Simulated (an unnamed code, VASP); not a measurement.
# TiO2 in two plane-wave programs, part 2 of 2

Wanted: the spread between two codes on one cell, functional and k mesh. The cell is taken from a series of runs on this material, whose earlier steps may have relaxed, scaled, displaced or heated it; both programs get it as it stands.

VASP 6.6.1 and the unnamed code.

So far: Starting point; the unnamed code: G0W0 gap, LDA.

### Step 3. VASP: G0W0 gap, LDA

Level of this step: G0W0 on LDA, no spin polarisation; plane waves and PAW (Ti_sv_GW, O_GW) (VASP).

The same cell, functional (in two slightly different forms) and mesh now go to VASP, with its own data sets.

Lines of VASP's logs that name or quote its potential files are left out.

The run reads the wave functions of an earlier VASP run, which isn't shown here.

INCAR reads:

```
SYSTEM = TiO2
PREC = Accurate
ENCUT = 440
ISMEAR = 0
SIGMA = 0.01
LREAL = .FALSE.
GGA = CA
NBANDS = 656
LASPH = .TRUE.
ALGO = EVGW0
NELMGW = 1
ENCUTGW = 150
NOMEGA = 64
PRECFOCK = Fast
NBANDSGW = 48
LWAVE = .FALSE.
LCHARG = .FALSE.
```

POSCAR reads:

```
TiO2
1.0
    5.2910000000      0.0000000000      0.0000000000
   -2.6455000000      4.5821404114      0.0000000000
    0.0000000000      0.0000000000      6.1330000000
Ti O
3 6
Direct
    0.4581547199      0.0000000000      0.3333333333
    0.0000000000      0.4581547199      0.6666666667
    0.5418452801      0.5418452801      0.0000000000
    0.4117446940      0.2881530826      0.2239738742
    0.7118469174      0.1235916113      0.5573072075
    0.8764083887      0.5882553060      0.8906405409
    0.2881530826      0.4117446940      0.7760261258
    0.1235916113      0.7118469174      0.4426927925
    0.5882553060      0.8764083887      0.1093594591
```

KPOINTS reads:

```
Automatic mesh
0
Gamma
6 6 2
0 0 0
```

PAW data sets: Ti_sv_GW and O_GW (LDA family, release 64).

Command:

```
> mpirun -np 16 vasp_std
```

Numbers of over 12 decimals in the logs are rounded to 6 here.

What it wrote:

```text
[banner, memory and clock lines left out]
running   16 mpi-ranks, on    1 nodes
 distrk:  each k-point on   16 cores,    1 groups
 distr:  one band on    1 cores,   16 groups

 POSCAR found type information on POSCAR TiO
 POSCAR found :  2 types and       9 ions
|                                                                             |
|           W    W    AA    RRRRR   N    N  II  N    N   GGGG   !!!           |
|           W    W   A  A   R    R  NN   N  II  NN   N  G    G  !!!           |
|           W    W  A    A  R    R  N N  N  II  N N  N  G       !!!           |
|           W WW W  AAAAAA  RRRRR   N  N N  II  N  N N  G  GGG   !            |
|           WW  WW  A    A  R   R   N   NN  II  N   NN  G    G                |
|           W    W  A    A  R    R  N    N  II  N    N   GGGG   !!!           |
|                                                                             |
|     For optimal performance we recommend to set                             |
|       NCORE = 2 up to number-of-cores-per-socket                            |
|     NCORE specifies how many cores store one orbital (NPAR=cpu/NCORE).      |
|     This setting can greatly improve the performance of VASP for DFT.       |
|     The default, NCORE=1 might be grossly inefficient on modern             |
|     multi-core architectures or massively parallel machines. Do your [...]  |
|     Unfortunately you need to use the default for GW and RPA                |
|     calculations (for HF NCORE is supported but not extensively tested      |
|     yet).                                                                   |
|                                                                             |

|                                                                             |
|           W    W    AA    RRRRR   N    N  II  N    N   GGGG   !!!           |
|           W    W   A  A   R    R  NN   N  II  NN   N  G    G  !!!           |
|           W    W  A    A  R    R  N N  N  II  N N  N  G       !!!           |
|           W WW W  AAAAAA  RRRRR   N  N N  II  N  N N  G  GGG   !            |
|           WW  WW  A    A  R   R   N   NN  II  N   NN  G    G                |
|           W    W  A    A  R    R  N    N  II  N    N   GGGG   !!!           |
|                                                                             |
|     The default for ENCUTGWSOFT is different in this version of VASP.       |
|     please manually set ENCUTGWSOFT =150 in the INCAR file.                 |
|                                                                             |

 LDA part: xc-table for (Slater(with rela. corr.)+CA(PZ))
 , standard interpolation
 found WAVECAR, reading the header
 POSCAR, INCAR and KPOINTS ok, starting setup
 FFT: planning ... GRIDC
 FFT: planning ... GRID_SOFT
 FFT: planning ... GRID
 reading WAVECAR
 the WAVECAR file was read successfully
 initial charge from wavefunction

 The Fermi energy was updated, please check that it is located mid-gap
 values below the HOMO (VB) or above the LUMO (CB) will cause erroneous energies
 E-fermi :   1.0418

 calculate exact exchange contribution
 the WAVEDER file was read successfully
energies w=
    0.000    0.000    1.346    0.000    2.689    0.000    4.026    0.000
    5.356    0.000    6.675    0.000    7.983    0.000    9.276    0.000
   10.555    0.000   11.818    0.000   13.064    0.000   14.294    0.000
   15.508    0.000   16.706    0.000   17.889    0.000   19.058    0.000
   20.215    0.000   21.361    0.000   22.496    0.000   23.624    0.000
   24.746    0.000   25.864    0.000   26.979    0.000   28.095    0.000
   29.213    0.000   30.336    0.000   31.467    0.000   32.608    0.000
   33.762    0.000   34.932    0.000   36.121    0.000   37.334    0.000
   38.573    0.000   39.844    0.000   41.150    0.000   42.497    0.000
   43.890    0.000   45.335    0.000   46.841    0.000   48.413    0.000
   50.062    0.000   51.798    0.000   53.631    0.000   55.576    0.000
   57.648    0.000   59.866    0.000   62.250    0.000   64.825    0.000
   67.623    0.000   70.680    0.000   74.038    0.000   77.753    0.000
   81.891    0.000   86.536    0.000   91.793    0.000   97.800    0.000
  104.735    0.000  112.837    0.000  122.433    0.000  133.978    0.000
  148.134    0.000  165.890    0.000  188.805    0.000  219.476    0.000
 responsefunction array rank=     640
 LDA part: xc-table for (Slater(with rela. corr.)+CA(PZ))
 , standard interpolation

 allocating   4 responsefunctions rank=   640
 shmem allocating  64 responsefunctions rank=   640
 response function shared by NCSHMEM nodes    1
 Doing            4  frequencies on each core in blocks of           64
NQ=   1    0.0000    0.0000    0.0000,
|.........|.........|.........|.........|.........|.........|.........|.........
 performed       4095000 updates of chi_q(r,r)
 total number of BLAS operations      10908.74 Gflops
NQ=   2    0.1667    0.0000    0.0000,
|.........|.........|.........|.........|.........|.........|.........|.........
 performed      11087000 updates of chi_q(r,r)
 total number of BLAS operations      32067.07 Gflops
NQ=   3    0.3333    0.0000    0.0000,
|.........|.........|.........|.........|.........|.........|.........|.........
 performed      18079000 updates of chi_q(r,r)
 total number of BLAS operations      53363.23 Gflops
NQ=   4    0.5000    0.0000    0.0000,
|.........|.........|.........|.........|.........|.........|.........|.........
 performed      23308000 updates of chi_q(r,r)
 total number of BLAS operations      69862.09 Gflops
NQ=   5    0.1667    0.1667    0.0000,
|.........|.........|.........|.........|.........|.........|.........|.........
 performed      29418000 updates of chi_q(r,r)
 total number of BLAS operations      88593.99 Gflops
NQ=   6    0.3333    0.1667    0.0000,
|.........|.........|.........|.........|.........|.........|.........|.........
 performed      37166000 updates of chi_q(r,r)
 total number of BLAS operations     112575.70 Gflops
NQ=   7    0.3333    0.3333    0.0000,
|.........|.........|.........|.........|.........|.........|.........|.........
 performed      41639000 updates of chi_q(r,r)
 total number of BLAS operations     126111.92 Gflops
NQ=   8    0.0000    0.0000    0.5000,
|.........|.........|.........|.........|.........|.........|.........|.........
 performed      45734000 updates of chi_q(r,r)
 total number of BLAS operations     139365.61 Gflops
NQ=   9    0.1667    0.0000    0.5000,
|.........|.........|.........|.........|.........|.........|.........|.........
 performed      52726000 updates of chi_q(r,r)
 total number of BLAS operations     161709.84 Gflops
NQ=  10    0.3333    0.0000    0.5000,
|.........|.........|.........|.........|.........|.........|.........|.........
 performed      59718000 updates of chi_q(r,r)
 total number of BLAS operations     183213.61 Gflops
NQ=  11    0.5000    0.0000    0.5000,
|.........|.........|.........|.........|.........|.........|.........|.........
 performed      64947000 updates of chi_q(r,r)
 total number of BLAS operations     198882.47 Gflops
NQ=  12    0.1667    0.1667    0.5000,
|.........|.........|.........|.........|.........|.........|.........|.........
 performed      71057000 updates of chi_q(r,r)
 total number of BLAS operations     217796.38 Gflops
NQ=  13    0.3333    0.1667    0.5000,
|.........|.........|.........|.........|.........|.........|.........|.........
 performed      78805000 updates of chi_q(r,r)
 total number of BLAS operations     241165.16 Gflops
NQ=  14    0.3333    0.3333    0.5000,
|.........|.........|.........|.........|.........|.........|.........|.........
 performed      83278000 updates of chi_q(r,r)
 total number of BLAS operations     254833.76 Gflops
 resolving degeneracies of screened two electron integrals

 calculate QP shifts <psi_nk| G(iteration)W_0 |psi_nk>: iteration 1
 entering main loop
```

Parts of OUTCAR (step 3):

```text
ion  position               nearest neighbor table
   1  0.458  0.000  0.333-   4 1.79   8 1.79   9 1.80   5 1.80
   2  0.000  0.458  0.667-   7 1.79   5 1.79   6 1.80   8 1.80
   3  0.542  0.542  0.000-   9 1.79   6 1.79   4 1.80   7 1.80
   4  0.412  0.288  0.224-   1 1.79   3 1.80
   5  0.712  0.124  0.557-   2 1.79   1 1.80
   6  0.876  0.588  0.891-   3 1.79   2 1.80
   7  0.288  0.412  0.776-   2 1.79   3 1.80
   8  0.124  0.712  0.443-   1 1.79   2 1.80
   9  0.588  0.876  0.109-   3 1.79   1 1.80

  LATTYP: Found a hexagonal cell.
 ALAT       =     5.2910000000
 C/A-ratio  =     1.1591381591

 Subroutine GETGRP returns: Found  6 space group operations
 (whereof  2 operations were pure point group operations)

The static configuration has the point symmetry C_2 .
 The point group associated with its full space group is D_3 .

 Found     14 irreducible k-points:

   k-points           NKPTS =     14   k-points in BZ     NKDIM =     72   number of bands    NBANDS=    656

   dimension x,y,z NGX =    36 NGY =   36 NGZ =   42
   dimension x,y,z NGXF=    72 NGYF=   72 NGZF=   84

   ENCUT  =  440.0 eV  32.34 Ry    5.69 a.u.   9.05  9.05 10.49*2*pi/ulx,y,z

   NELECT =      72.0000    total number of electrons

  energy-cutoff  :      440.00
  volume of cell :      148.69
      direct lattice vectors                 reciprocal lattice vectors
     5.291000000  0.000000000  0.000000000     0.189000189  0.109119310  0.000000000
    -2.645500000  4.582140411  0.000000000     0.000000000  0.218238620  0.000000000
     0.000000000  0.000000000  6.133000000     0.000000000  0.000000000  0.163052340

 k-points in reciprocal lattice and weights: Automatic mesh
   0.00000000  0.00000000  0.00000000       0.014
   0.16666667  0.00000000  0.00000000       0.083
   0.33333333  0.00000000  0.00000000       0.083
   0.50000000  0.00000000  0.00000000       0.042
   0.16666667  0.16666667  0.00000000       0.083
   0.33333333  0.16666667  0.00000000       0.167
   0.33333333  0.33333333  0.00000000       0.028
   0.00000000  0.00000000  0.50000000       0.014
   0.16666667  0.00000000  0.50000000       0.083
[...]
0.33333333  0.16666667  0.50000000       0.167
   0.33333333  0.33333333  0.50000000       0.028

 E-fermi :   1.0418

 QP shifts <psi_nk| G(iteration)W_0 |psi_nk>: iteration 1
 for sc-GW calculations column KS-energies equals QP-energies in previous step
 and V_xc(KS)=  KS-energies - (<T + V_ion + V_H > + <T+V_H+V_ion>^1  + <V_x>^1)
 k-point   1 :       0.0000    0.0000    0.0000
  band No.  KS-energies  QP-energies   sigma(KS)   V_xc(KS)     V^pw_x(r,r')   Z            occupation Imag(sigma)
    ...
     33      -1.6826      -2.2548     -19.3612     -18.5494     -23.3944       0.7047       2.0000       0.3041
     34      -1.1257      -1.6980     -19.6137     -18.8062     -23.7485       0.7087       2.0000       0.2836
     35      -1.0657      -1.6026     -19.9129     -19.1548     -23.9753       0.7083       2.0000       0.2772
     36      -1.0657      -1.6026     -19.9129     -19.1548     -23.9753       0.7083       2.0000       0.2772
     37       3.0544       4.9160     -17.3878     -19.9585     -11.4275       0.7242       0.0000      -0.3081
     38       3.5211       5.3221     -17.3322     -19.8482     -11.5727       0.7158       0.0000      -0.3164
     39       3.5211       5.3221     -17.3322     -19.8482     -11.5727       0.7158       0.0000      -0.3164
     40       3.8657       5.6504     -17.5012     -20.0098     -11.7085       0.7115       0.0000      -0.3360
    ...

 k-point   2 :       0.1667    0.0000    0.0000
  band No.  KS-energies  QP-energies   sigma(KS)   V_xc(KS)     V^pw_x(r,r')   Z            occupation Imag(sigma)
    ...
     33      -1.4350      -2.0263     -19.3800     -18.5457     -23.4584       0.7087       2.0000       0.2951
     34      -1.2090      -1.7648     -19.6886     -18.9039     -23.7787       0.7083       2.0000       0.2854
     35      -1.1764      -1.6986     -19.8260     -19.0876     -23.8195       0.7073       2.0000       0.2810
     36      -1.0212      -1.5606     -19.8976     -19.1381     -23.9597       0.7102       2.0000       0.2762
     37       3.1227       4.9654     -17.2947     -19.8467     -11.3777       0.7221       0.0000      -0.3082
     38       3.4277       5.2473     -17.3129     -19.8354     -11.5574       0.7213       0.0000      -0.3126
     39       3.5120       5.3176     -17.4364     -19.9614     -11.6744       0.7151       0.0000      -0.3183
     40       3.8102       5.6022     -17.4554     -19.9589     -11.7228       0.7158       0.0000      -0.3274
    ...

 k-point   3 :       0.3333    0.0000    0.0000
  band No.  KS-energies  QP-energies   sigma(KS)   V_xc(KS)     V^pw_x(r,r')   Z            occupation Imag(sigma)
    ...
     33      -1.5028      -2.0395     -19.6381     -18.8787     -23.6300       0.7067       2.0000       0.2951
     34      -1.4215      -1.9920     -19.5773     -18.7718     -23.6654       0.7082       2.0000       0.2934
     35      -1.1054      -1.6577     -19.8259     -19.0450     -23.9154       0.7074       2.0000       0.2808
     36      -0.8665      -1.4111     -20.0355     -19.2701     -24.1315       0.7115       2.0000       0.2722
     37       3.1671       5.0040     -17.0870     -19.6154     -11.2535       0.7265       0.0000      -0.3024
     38       3.2507       5.0731     -17.3259     -19.8618     -11.5033       0.7186       0.0000      -0.3138
     39       3.5113       5.3320     -17.3420     -19.8738     -11.5420       0.7191       0.0000      -0.3156
     40       3.9127       5.6982     -17.5137     -20.0213     -11.7528       0.7120       0.0000      -0.3337
    ...

 k-point   4 :       0.5000    0.0000    0.0000
  band No.  KS-energies  QP-energies   sigma(KS)   V_xc(KS)     V^pw_x(r,r')   Z            occupation Imag(sigma)
    ...
     33      -1.5517      -2.1994     -19.2438     -18.3323     -23.4507       0.7105       2.0000       0.3009
     34      -1.5188      -2.0900     -19.5483     -18.7398     -23.6106       0.7065       2.0000       0.2961
     35      -1.0291      -1.5861     -19.9183     -19.1331     -24.0494       0.7094       2.0000       0.2785
     36      -0.7774      -1.3263     -20.1485     -19.3801     -24.2785       0.7143       2.0000       0.2705
     37       3.1571       4.9822     -17.1949     -19.7264     -11.3564       0.7210       0.0000      -0.3100
     38       3.1678       5.0068     -17.0776     -19.6097     -11.2491       0.7263       0.0000      -0.3015
     39       3.5080       5.3404     -17.2833     -19.8185     -11.4592       0.7228       0.0000      -0.3144
     40       4.1087       5.8973     -17.7719     -20.3085     -11.9108       0.7051       0.0000      -0.3544
    ...

[... 4 further parts left out ...]
```

This run has no spin polarisation, so a moment on Ti, if there is one, isn't seen.

### Step 4. Comparison

Known differences besides the potentials themselves: the two LDA forms differ slightly; fixed occupations in the unnamed code, narrow Gaussian smearing in VASP; the cutoff is 420 eV in the unnamed code and 440 eV in VASP; VASP's log shows a relativistic correction to its local exchange, the unnamed code's none; the unnamed code integrates over frequency by contour deformation, VASP on a grid of NOMEGA points; the unnamed code's G0W0 levels solve the quasiparticle equation, VASP's are linearised. Total energies have different zeros and are not compared.

The two programs side by side:

```
                   quantity  unnamed  VASP  difference
  G0W0 gap on the mesh (eV)    5.97  6.03       -0.06
Kohn-Sham gap under it (eV)    3.65  3.64       +0.01
```

### Step 5. Results

```json
{
  "difference in G0W0 gap on the mesh (G0W0 gap, LDA)": "-0.062 eV"
}
```

In words: The difference in G0W0 gap on the mesh is -0.062 eV (G0W0 gap, LDA). How closely two codes agree says nothing of how well the functional describes the real material.

### A fault in the set-up: too few frequencies

VASP gave no warning about it, but the frequency grid of VASP's run of step 3 is coarse. With NOMEGA = 64 and the range left to VASP, the grid reaches 219 eV, and near 10 eV its points lie 1.28 eV apart. Unless CSHIFT is set, fewer frequencies also mean a wider broadening of the response, and a wide broadening shifts the quasiparticle levels.

The rerun takes more frequencies, sets the end of the grid's dense part (OMEGAMAX), and fixes CSHIFT so that grid and broadening can be tested one at a time. After a fresh ground state and empty bands, the GW step runs with these changes:

```diff
-NOMEGA = 64
+NOMEGA = 384
+MAXMEM = 1400
+OMEGAMAX = 30
+CSHIFT = 0.2
```

MAXMEM only caps each rank's memory. Started by `mpirun -np 16 vasp_std`, it gives these band edges in OUTCAR:

```text
 k-point   4 :       0.5000    0.0000    0.0000
  band No.  KS-energies  QP-energies   sigma(KS)   V_xc(KS)     V^pw_x(r,r')   Z            occupation Imag(sigma)
    ...
     36      -0.7775      -1.2939     -20.1051     -19.3803     -24.2786       0.7126       2.0000       0.0419
    ...
 k-point   8 :       0.0000    0.0000    0.5000
  band No.  KS-energies  QP-energies   sigma(KS)   V_xc(KS)     V^pw_x(r,r')   Z            occupation Imag(sigma)
    ...
     37       2.8611       4.6627     -17.1924     -19.6747     -11.1818       0.7258       0.0000      -0.0829
```

One finer run alone wouldn't show convergence, so it is part of a series:

| run | NOMEGA | OMEGAMAX (eV) | CSHIFT (eV) | spacing near 10 eV (eV) | gap (eV) |
| --- | --- | --- | --- | --- | --- |
| first run | 64 | default | default | 1.28 | 6.029 |
| the same again | 64 | default | default | 1.28 | 6.029 |
| test | 192 | 30 | 0.4 | 0.30 | 5.968 |
| test | 192 | 30 | 0.2 | 0.30 | 5.954 |
| rerun | 384 | 30 | 0.2 | 0.15 | 5.957 |

Doubling the grid from 192 to 384 points moves the gap by 3 meV. Halving the broadening from 0.4 to 0.2 eV moves it by 14 meV. So the frequency integration is now good to about 0.02 eV. The first run was on 16 MPI ranks of AMD EPYC 7R13 (Zen 3), shared host. The new runs used another build of VASP 6.6.1, on 16 MPI ranks of AMD EPYC (Zen 4) in a virtual machine, shared host.

The quasiparticle gap on this mesh is 5.96 eV, not 6.03 eV: the first grid put it 0.07 eV (1 %) too high. The GW correction to the starting gap is +2.32 eV in place of +2.39 eV. The smallest direct gap goes from 6.10 to 6.02 eV. Anything else that rests on VASP's first quasiparticle levels still carries the first grid's error. Convergence in the bands, the response cutoff and the k mesh is a separate matter, which this test doesn't settle.

Beside the unnamed code, whose run is unchanged:

| quantity (eV) | unnamed code | VASP, first | VASP, rerun | difference, first | difference, rerun |
| --- | --- | --- | --- | --- | --- |
| G0W0 gap | 5.97 | 6.03 | 5.96 | -0.06 | +0.01 |

The two programs' G0W0 gaps were 0.06 eV apart, and now are 0.01 eV apart. Most of the first difference came from VASP's frequency grid.

[Lines on the potential files, build, host, timing and source positions are cut from VASP's logs without a mark.]

[Logs are printed without paths, hosts, clocks, repeated set-up lines and the standing remarks that a program may print on its own settings, such as how far it seeks lower states.]

[Hosts, paths, dates, database ids (printed as entryN), source tags and the programs' standing remarks are cut or masked in the printed files.]
